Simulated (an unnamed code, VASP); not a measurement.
# Cross-check of Pm2O3 between VASP and the unnamed code, part 3 of 3

Aim: how closely do two programs agree when they are given the same cell, functional and k mesh? The cell is taken from a series of runs on this material, whose earlier steps may have relaxed, scaled, displaced or heated it; both programs get it as it stands.

VASP 6.6.1 and the unnamed code.

So far: The starting structure; VASP: zone-centre phonons, PBEsol.

**3. The unnamed code: zone-centre phonons, PBEsol**

Level of this step: the unnamed code beside VASP: Kohn-Sham DFT, plane waves, PBEsol (unnamed code).

Unnamed-code runs on norm-conserving files, of PseudoDojo where its log says so.

The same cell, functional and mesh now go to the unnamed code.

Contents of input.yaml:

```yaml
crystal:
  lattice:
    - [3.7741560143, 0.0, 0.0]
    - [-1.8870780046, 3.2685149877, 0.0]
    - [0.0, 0.0, 5.898152522]
  atoms:
    - { symbol: Pm, position: [0.6666666667, 0.3333333333, 0.2521843065] }
    - { symbol: Pm, position: [0.3333333333, 0.6666666667, 0.7478156935] }
    - { symbol: O, position: [0.3333333333, 0.6666666667, 0.1451690851] }
    - { symbol: O, position: [0.0, 0.0, 0.5] }
    - { symbol: O, position: [0.6666666667, 0.3333333333, 0.8548309149] }
kpoints:
  mp_grid: { grid: [6, 6, 4] }
hamiltonian:
  xc: pbesol
  pseudopotentials:
    kind: nc
    paw: { Pm: "pseudopotentials/pbe/nc/lanthanide_3plus/Pm.nc.paw" }
    accuracy: standard
scf:
  occupations: { method: fixed }
output:
  eigenvalues: true
basis:
  ecutwfc: 979.61
phonons:
  method: dfpt
  dielectric: true
  rigid_motions: translations
```

Run with:

```bash
dft run input.yaml --threads 8 --pin off --max-ram 16384MiB --backend cpu --events-out ev --progress --plain --runs-dir out
```

Numbers of over 12 decimals in the logs are rounded to 6 here.

The log of the run:

```text
Warning: basis.ecutwfc = 979.61 eV is below the records' recommended 1142.878222 eV, and the density's cutoff is lower with it unless basis.ecutrho_ratio is high enough to keep the records' density cutoff: compare with a run at a higher cutoff
Warning: <dir> the record states the generating functional pbe (its physics header spells it `PBE`), which answers neither for hamiltonian.xc's functional nor for the pbesol family's — results may be inconsistent (PPs are generated against a specific XC)
Engine: dft, aarch64-unknown-linux-gnu
Pseudopotentials: kind: nc
Pseudopotential: Pm, nc, valence charge 11, recommended cutoff 707.496042 eV (normal), <dir>
Pseudopotential: O, nc, valence charge 6, recommended cutoff 1142.878222 eV (normal), O.nc.paw (PseudoDojo's, or run here from an input of PseudoDojo's; its table is named by hamiltonian.pseudopotentials.accuracy)
Functional definition: PBEsol
  exchange = pbesol_x
  correlation = pbesol_c
Crystal: 5 atoms, lattice volume = 72.759 Å³
Basis set: ecut = 979.61 eV, 5095 PW (Γ), exchange–correlation on 80×80×128 points (8 copies of the dense FFT grid, shifted against one another)
Bands: 25, of which v1, the nominal top of the filled ones, is band 20 counted from 1 (19 counted from 0)
Symmetry: 12 space group operations
k-points: 47 of 144 (irreducible under 2 space group operations, time reversal used)
Non-local potential: Pm, projectors of the file, l = 0: 2, l = 1: 2, l = 2: 2, l = 3: 1
Non-local potential: O, projectors of the file, l = 0: 2, l = 1: 2, l = 2: 1
Initial density: superposition of atomic densities (chi_scale 0.1, normalization cell)
Initial wavefunctions: pseudopotential atomic-orbital guess
Functional: x = pbesol(κ = 0.804, μ = 0.123457), c = pbesol(β = 0.046)
SCF iter   1: F=—  HF=-3482.623653 eV  |F-HF|=—  |Δ(HF+E_count)|=         —  Δρ=1.59e-1  dr2=2.08e1  ethr=3.10e-3  ⟨swp⟩=4.9  Hψ=4277  notcnv=0  defer=113
preconditioner: auto → Resta (q_TF=auto, 2.469 Å⁻¹)  ε∞=3.6  [insulator: Δε(μ)=6.326 eV  Ē_g=16.300 eV  n_scr=22 (ndim 8)  ℏωp=26.1 eV  f_vac=0.000  ε∞_Penn≈3.6]
SCF iter   2: F=—  HF=-3477.130534 eV  |F-HF|=—  |Δ(HF+E_count)|=    5.49e0  Δρ=5.86e-2  dr2=1.04e0  ethr=3.10e-3  ⟨swp⟩=4.0  Hψ=3010  notcnv=0  defer=105
SCF iter   3: F=—  HF=-3476.936908 eV  |F-HF|=—  |Δ(HF+E_count)|=   1.94e-1  Δρ=2.49e-2  dr2=3.51e-1  ethr=2.60e-3  ⟨swp⟩=2.3  Hψ=1640  notcnv=0  defer=108
SCF iter   4: F=—  HF=-3476.903875 eV  |F-HF|=—  |Δ(HF+E_count)|=   3.30e-2  Δρ=1.71e-2  dr2=1.76e-1  ethr=8.78e-4  ⟨swp⟩=2.8  Hψ=1777  notcnv=0  defer=135
SCF iter   5: F=—  HF=-3476.874635 eV  |F-HF|=—  |Δ(HF+E_count)|=   2.92e-2  Δρ=2.70e-3  dr2=5.12e-3  ethr=4.39e-4  ⟨swp⟩=2.3  Hψ=2088  notcnv=0  defer=137
SCF iter   6: F=—  HF=-3476.876580 eV  |F-HF|=—  |Δ(HF+E_count)|=   1.94e-3  Δρ=1.13e-3  dr2=1.29e-3  ethr=1.28e-5  ⟨swp⟩=3.7  Hψ=2492  notcnv=0  defer=139
SCF iter   7: F=—  HF=-3476.876482 eV  |F-HF|=—  |Δ(HF+E_count)|=   9.86e-5  Δρ=1.49e-4  dr2=1.84e-5  ethr=3.23e-6  ⟨swp⟩=2.1  Hψ=1676  notcnv=0  defer=139
SCF iter   8: F=—  HF=-3476.876500 eV  |F-HF|=—  |Δ(HF+E_count)|=   1.80e-5  Δρ=3.42e-5  dr2=1.16e-6  ethr=4.61e-8  ⟨swp⟩=2.9  Hψ=2175  notcnv=0  defer=98
SCF iter   9: F=—  HF=-3476.876602 eV  |F-HF|=—  |Δ(HF+E_count)|=   1.02e-4  Δρ=8.71e-6  dr2=4.96e-8  ethr=2.89e-9  ⟨swp⟩=3.0  Hψ=2171  notcnv=0  defer=81
SCF iter  10: F=—  HF=-3476.876602 eV  |F-HF|=—  |Δ(HF+E_count)|=   2.45e-9  Δρ=1.71e-6  dr2=2.09e-9  ethr=1.24e-10  ⟨swp⟩=3.0  Hψ=2322  notcnv=0  defer=81
SCF iter  11: F=-3476.876602 eV  HF=-3476.876602 eV  |F-HF|=1.36e-11  |Δ(HF+E_count)|=  4.01e-10  Δρ=4.10e-7  dr2=7.47e-11  ethr=1.00e-12  ⟨swp⟩=14.4  Hψ=9618  notcnv=0
SCF 1 converged in 11 iterations: F = -3476.876602 eV  dr2 = 7.47e-11
DFPT response loops at Γ: preconditioner auto → Resta (q_TF=auto, 2.469 Å⁻¹)  ε∞=4.0 (no band partly filled); β = 1.00, the filter's whole step (`scf.mixing.beta` (0.50) is not read by the response loops at its default; to damp them type it under 1.00, their step now; it binds the ground state too); Broyden in place of MSR1
── the response to a field inside a basis, on 6×6×4 k-points: an SCF that follows is theirs, and a resumed run solves both again ──
Bands: 21, of which v1, the nominal top of the filled ones, is band 20 counted from 1 (19 counted from 0)
k-points: 42 of 144 (irreducible under 4 space group operations)
Initial density: handed on by an earlier stage of this run
Initial wavefunctions: pseudopotential atomic-orbital guess (no wavefunctions were taken with the density)
Eigensolver: Dense (42 Hₖ)
SCF iter   1: F=—  HF=-3476.868569 eV  |F-HF|=—  |Δ(HF+E_count)|=         —  Δρ=5.21e-4  dr2=1.92e-5  ethr=1.00e-1
preconditioner: auto → Resta (q_TF=auto, 2.469 Å⁻¹)  ε∞=4.6  [insulator: Δε(μ)=4.137 eV  Ē_g=13.698 eV  n_scr=22 (ndim 8)  ℏωp=26.1 eV  f_vac=0.013  ε∞_Penn≈4.6]
SCF iter   2: F=—  HF=-3476.868585 eV  |F-HF|=—  |Δ(HF+E_count)|=   1.60e-5  Δρ=2.68e-4  dr2=4.51e-6  ethr=4.81e-8
SCF iter   3: F=—  HF=-3476.868590 eV  |F-HF|=—  |Δ(HF+E_count)|=   5.57e-6  Δρ=1.06e-4  dr2=6.43e-7  ethr=1.13e-8
SCF iter   4: F=-3476.868591 eV  HF=-3476.868591 eV  |F-HF|=2.09e-8  |Δ(HF+E_count)|=   1.15e-6  Δρ=7.05e-6  dr2=3.02e-8  ethr=1.61e-9
SCF 1 converged in 4 iterations: F = -3476.868591 eV  dr2 = 3.02e-8
DFPT response loops at Γ: preconditioner auto → Resta (q_TF=auto, 2.469 Å⁻¹)  ε∞=3.8 (no band partly filled); β = 1.00, the filter's whole step (`scf.mixing.beta` (0.50) is not read by the response loops at its default; to damp them type it under 1.00, their step now; it binds the ground state too); Broyden in place of MSR1
SCF converged after 11 iterations
Free energy (F): -3476.876602 eV
Harris-Foulkes:  -3476.876602 eV  (|F-HF|=1.36e-11)
Internal energy: -3476.876602 eV  (E = F + TS)
E sigma→0 (E₀):  -3476.876602 eV
Fermi energy:    10.215709 eV
--- Per-component energies (eV) ---
  E_band       = -62.892047
  E_kinetic    = 1397.907285
  E_local      = -1675.571125  (includes V_loc(G=0)·N_el)
  E_nonlocal   = -115.381184
  E_hartree    = 541.240280
  E_xc         = -856.464955
  E_vxc        = -752.327734  (∫ρ·V_xc dr)
  E_ewald      = -2768.606903
  E_smearing   = -0.000000  (= −TS)
  E_closure    = -0.000000  (closes the sum)
  Σ components = -3476.876602   (vs F -3476.876602, Δ=0.00e0)
--- Band table (eV; the first three rows and the last of 47) ---
  k-point 0: bands = [... 16 lower, 8.2152, 9.8340, 9.8340, 10.2157, 14.8504, 14.9711, 14.9711, 15.5448, ... 1 higher]
  k-point 1: bands = [... 16 lower, 8.6505, 9.8071, 9.8605, 9.8605, 15.2503, 15.2503, 15.4989, 15.6979, ... 1 higher]
  k-point 2: bands = [... 16 lower, 9.0288, 9.3200, 9.8992, 9.8992, 15.6248, 15.6248, 15.9415, 16.3361, ... 1 higher]
  k-point 46: bands = [... 16 lower, 9.2472, 9.4276, 9.6719, 9.8625, 14.6729, 15.9553, 16.1325, 17.0029, ... 1 higher]
--- Phonons (Γ-DFPT): 6 representative perturbations + reference, on 47 of 144 k-points (Σ response iterations 18) ---
  k mesh reduced under 2 symmetry operations, with k and −k counted as one. Each operation leaves every solved perturbation unchanged. A smaller set is not considered because the run solves the response to a homogeneous field
  ASR residual: 4.124e-4 → 0.000e0 eV/Å²; symmetrization residual: 7.451e-6 eV/Å²
  ASR residual per site (eV/Å²): 1.28e-4 1.28e-4 4.12e-4 3.09e-4 4.12e-4
  Γ frequencies (cm⁻¹): 0.00 0.00 0.00 108.30 108.30 203.39 207.57 207.57 235.70 436.09 436.09 440.69 467.34 476.02 476.02
  ε∞ (high-frequency dielectric tensor):
        4.824923    -0.000000    -0.000000
       -0.000000     4.824923    -0.000000
       -0.000000    -0.000000     4.695714
  ε⁰ (static dielectric tensor: ions relaxed, cell fixed):
       21.744516    -0.000000     0.000000
       -0.000000    21.744516    -0.000000
        0.000000    -0.000000    19.954183
  ε⁰ − ε∞ (ionic part):
       16.919593    -0.000000     0.000000
       -0.000000    16.919593    -0.000000
        0.000000    -0.000000    15.258469
  softest optical mode at Γ: 108.30 cm⁻¹; the repairs (sum rule, projections) moved no ω² at Γ by more than (2.98 cm⁻¹)²
  Born effective charges Z* (e; rows j = field, columns β = displacement):
    site 0:
         4.05305   -0.00000   -0.00000
        -0.00000    4.05305   -0.00000
        -0.00000   -0.00000    3.70350
    site 1:
         4.05305   -0.00000   -0.00000
        -0.00000    4.05305   -0.00000
        -0.00000   -0.00000    3.70350
    site 2:
        -2.72231    0.00000    0.00000
         0.00000   -2.72231    0.00000
         0.00000    0.00000   -2.46751
    site 3:
        -2.66147    0.00000    0.00000
         0.00000   -2.66147    0.00000
         0.00000    0.00000   -2.47198
    site 4:
        -2.72231    0.00000    0.00000
         0.00000   -2.72231    0.00000
         0.00000    0.00000   -2.46751
  Z* charge neutrality: 7.003e-4 e pre-enforcement
  solved inside a basis spanned on kpoints, on 6×6×4 k-points, its susceptibility summed on 12×12×8: ε∞ is read to err by 1.4e-2, Z* by 1.5e-2 e (field_mesh: kpoints solves on kpoints); Z* is corrected for what the basis lacks
  optical modes at Γ without the LO–TO term, one row a degenerate level:
      ω (cm⁻¹)  modes    IR ((D/Å)²/amu)
[...]
optical modes at Γ + LO–TO along q̂ = [1.0000, 0.0000, 0.0000]:
      ω (cm⁻¹)  modes    IR ((D/Å)²/amu)
[...]
optical modes at Γ + LO–TO along q̂ = [0.0000, 1.0000, 0.0000]:
      ω (cm⁻¹)  modes    IR ((D/Å)²/amu)
[...]
optical modes at Γ + LO–TO along q̂ = [0.0000, 0.0000, 1.0000]:
      ω (cm⁻¹)  modes    IR ((D/Å)²/amu)
        108.30      2             0.0000
        203.39      1             0.0000
        207.57      2            42.7352
        425.48      1             7.2381
        436.09      2            30.9017
        440.69      1             0.0000
        476.02      2             0.0000
        533.69      1            23.5006
```

Run time: 52 s. Hardware: 8 threads of Arm Neoverse V2, shared host; peak memory 1.6 GiB.

In the SCF lines HF is the Harris–Foulkes energy and dr2 the Hartree energy of the density residual, in eV; the loop may stop once dr2 is under the threshold and the program's other checks hold. Hψ counts applications of the Hamiltonian.

**4. Differences**

Known differences besides the potentials themselves: fixed occupations in the unnamed code, narrow Gaussian smearing in VASP; VASP's response is taken on the typed mesh, the unnamed code refines its own for the field response alone; the data sets hold 40 valence electrons in the unnamed code (on norm-conserving files, of PseudoDojo where its log says so) and 48 in VASP; the cutoff is 979.61 eV in the unnamed code and 600 eV in VASP; the unnamed code's log warns that its cutoff lies below the recommended one. Total energies have different zeros and are not compared.

The two programs side by side:

```csv
quantity,unnamed code,VASP,difference
optical mode 1 to 2 (cm⁻¹),108.3,95.9,+12.89 %
optical mode 3 (cm⁻¹),203.4,164.9,+23.36 %
optical mode 4 to 5 (cm⁻¹),207.6,181.2,+14.55 %
optical mode 6 (cm⁻¹),235.7,183.2,+28.63 %
optical mode 7 to 8 (cm⁻¹),436.1,357.3,+22.04 %
optical mode 9 (cm⁻¹),440.7,382.3,+15.28 %
optical mode 10 (cm⁻¹),467.3,393.8,+18.68 %
optical mode 11 to 12 (cm⁻¹),476.0,397.4,+19.79 %
```

Not compared: the dielectric constant (VASP's run gives none, or none that is converged on this mesh at a gap this small). The run of VASP shows no gap on this mesh, while the other program finds a gap of 3.84 eV: the two runs may hold unlike electronic states. Modes are paired by rising frequency, not by their patterns, so a pair may set unlike modes beside each other; they are those without the splitting of longitudinal modes.

**5. Results**

* r.m.s. difference of the optical zone-centre modes, each program's sorted by frequency (zone-centre phonons, PBEsol): 57 cm⁻¹
* difference in optical mode 6 (zone-centre phonons, PBEsol): +28.6 %

**Reading.** The r.m.s. difference of the optical zone-centre modes, each program's sorted by frequency is 57 cm⁻¹ (zone-centre phonons, PBEsol). The data sets hold unlike numbers of valence electrons (40 in the unnamed code and 48 in VASP), so part of the differences may come from the potentials. Among the rows given in per cent, the largest difference of the zone-centre phonons, PBEsol pair is in optical mode 6, +28.6 %. What causes the difference of the zone-centre phonons, PBEsol pair stays open here; the unnamed code's own log doubts the convergence of this run. How closely two codes agree says nothing of how well the functional describes the real material.

**Rerun: unlike treatment of the 4f shell**

The run discussed here is from an earlier part, so its input isn't shown above.

The data set Pm of VASP's phonon run of Pm2O3 at PBEsol treats the 4f electrons as valence electrons, while the unnamed code's file freezes them in the core, as in the trivalent ion. Those are two models of the element, so the comparison doesn't test the programs.

The rerun takes the data set Pm_3, which freezes the 4f shell too. Changes to INCAR:

```diff
-KPAR = 2
+KPAR = 4
```

KPAR shares the k points among the ranks. The runs of the test:

| run | data sets |
| --- | --- |
| first run | Pm, O |
| the same again | Pm, O |
| rerun | Pm_3, O |

The modes in cm⁻¹, with imaginary ones negative and each column sorted, so that a row need not be the same vibration throughout:

| no. | first run | the same again | rerun | unnamed code, unchanged |
| --- | --- | --- | --- | --- |
| 1 | -1.9 | -0.3 | -0.3 | 0.0 |
| 2 | -1.9 | -0.2 | 0.0 | 0.0 |
| 3 | -1.6 | -0.2 | 0.0 | 0.0 |
| 4 | 95.9 | 96.2 | 108.8 | 108.3 |
| 5 | 95.9 | 96.2 | 108.8 | 108.3 |
| 6 | 164.9 | 164.8 | 203.6 | 203.4 |
| 7 | 181.2 | 181.0 | 215.5 | 207.6 |
| 8 | 181.2 | 182.3 | 215.5 | 207.6 |
| 9 | 183.2 | 182.3 | 240.7 | 235.7 |
| 10 | 357.3 | 356.8 | 440.7 | 436.1 |
| 11 | 357.3 | 356.8 | 440.7 | 436.1 |
| 12 | 382.3 | 378.3 | 444.4 | 440.7 |
| 13 | 393.8 | 390.9 | 468.6 | 467.3 |
| 14 | 397.4 | 395.8 | 481.4 | 476.0 |
| 15 | 397.4 | 395.8 | 481.4 | 476.0 |

The first run was on 2 MPI ranks of Intel Xeon Platinum 8559C (Emerald Rapids), shared host. The new runs used another build of VASP 6.6.1, on 4 MPI ranks of AMD EPYC (Zen 3) in a virtual machine, shared host.

Row by row, the first run and the rerun differ most at no. 11 (357.3 against 440.7 cm⁻¹), no. 14 (397.4 against 481.4 cm⁻¹) and no. 15 (397.4 against 481.4 cm⁻¹). Row by row, the rerun and the unnamed code differ most at no. 7 (215.5 against 207.6 cm⁻¹), no. 8 (215.5 against 207.6 cm⁻¹) and no. 15 (481.4 against 476.0 cm⁻¹). The rerun's values are the ones to compare with the unnamed code's.

[Lines on the potential files, build, host, timing and source positions are cut from VASP's logs without a mark.]

[Logs are printed without paths, hosts, clocks, repeated set-up lines and the standing remarks that a program may print on its own settings, such as how far it seeks lower states.]

[Hosts, paths, dates, database ids (printed as entryN), source tags and the programs' standing remarks are cut or masked in the printed files.]

[VASP runs that did not converge can be left out without a line of their own.]
